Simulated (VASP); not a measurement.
A run of VASP 6.6.1 is set up as follows.

The input INCAR:

```
SYSTEM = Gd6N
PREC = Accurate
ENCUT = 520
EDIFF = 1E-6
ISMEAR = 0
SIGMA = 0.2
LREAL = .False.
LASPH = .True.
NELM = 150
ALGO = Normal
ISIF = 2
LWAVE = .False.
LCHARG = .False.
ISPIN = 2
MAGMOM = 7 7 7 7 7 7 0
LORBIT = 11
LMAXMIX = 6
GGA = PE
NBANDS = 70
```

Contents of KPOINTS:

```
regular mesh
0
Gamma
  3 3 3
  0 0 0
```

The input POSCAR:

```
Gd6N
1.0
    6.3448256224     -0.0000000030      0.0000000000
   -3.1724128085      5.4947801731      0.0000000000
    0.0000000000      0.0000000000      5.8823171089
Gd N
6 1
Direct
    0.3160128889      0.3160128889      0.2606584236
    0.0000000000      0.6839871111      0.2606584236
    0.6839871111      0.0000000000      0.2606584236
    0.0000000000      0.3160128889      0.7393415764
    0.3160128889      0.0000000000      0.7393415764
    0.6839871111      0.6839871111      0.7393415764
    0.0000000000      0.0000000000      0.5000000000
```

Potentials or basis: VASP PAW PBE potentials, release 64 (Gd, N).

Run with:

```console
$ cat potpaw_PBE.64/Gd/POTCAR potpaw_PBE.64/N/POTCAR > POTCAR
$ mpirun -np 1 vasp_std > vasp.out
```

Problem. Estimate the site moments.

Solution. Gd +5.94; N -0.26 μB.

Problem. Estimate the pressure.

Solution. 3.4 GPa.

Forces on the atoms (eV/Å):
```
Gd   0.085  0.147 -0.185
Gd   0.085 -0.147 -0.185
Gd  -0.170  0.000 -0.185
Gd  -0.085  0.147  0.185
Gd   0.170  0.000  0.185
Gd  -0.085 -0.147  0.185
N    0.000  0.000  0.000
```

Caveat: the k points lie up to 0.38 Å⁻¹ apart; the highest band isn't always empty, so the run may have too few bands. The state reached can hang on the start; a lower one may exist.

The PBE single point behind this (7 atoms in its input) needed 12 min of wall time on one MPI rank of Intel Xeon Platinum 8488C (Sapphire Rapids). The host was shared with other jobs, which can slow a run.

Refining the calculation:

There is a warning in the output of the VASP run above:

```
Your highest band is occupied at some k-points! Unless you are
performing a calculation for an insulator or semiconductor, without
unoccupied bands, you have included TOO FEW BANDS!! Please increase
the parameter NBANDS in file INCAR to ensure that the highest band
is unoccupied at all k-points. It is always recommended to include
a few unoccupied bands to accelerate the convergence of
molecular-dynamics runs (even for insulators or semiconductors),
since the presence of unoccupied bands improves wavefunction
prediction and helps to suppress 'band-crossings'.
```

With 70 bands the highest one wasn't always empty. A run without an empty band can't tell whether further states should be occupied, and if they should, its results are off.

So the calculation was run again with this line in the INCAR, and nothing else changed:

```
NBANDS = 98
```

The warning no longer appears.

|  | first run | second run |
| --- | --- | --- |
| energy per atom, σ → 0 (eV) | -10.3579 | -11.6418 |
| pressure (GPa) | 3.36 | -0.24 |
| size of the cell's net moment (μB) | 27.00 | 46.25 |
| largest force on an atom (eV/Å) | 0.251 | 0.024 |

With the change the energy per atom falls by 1.2839 eV and the net moment rises by 19.25 μB. The two runs also end with different moments, so these changes may include one of magnetic state.

Both runs used VASP 6.6.1, the later one in a build with local bug fixes that don't change this comparison. The second took 22 min on one core of an Intel Xeon 6975P-C, on a shared host.
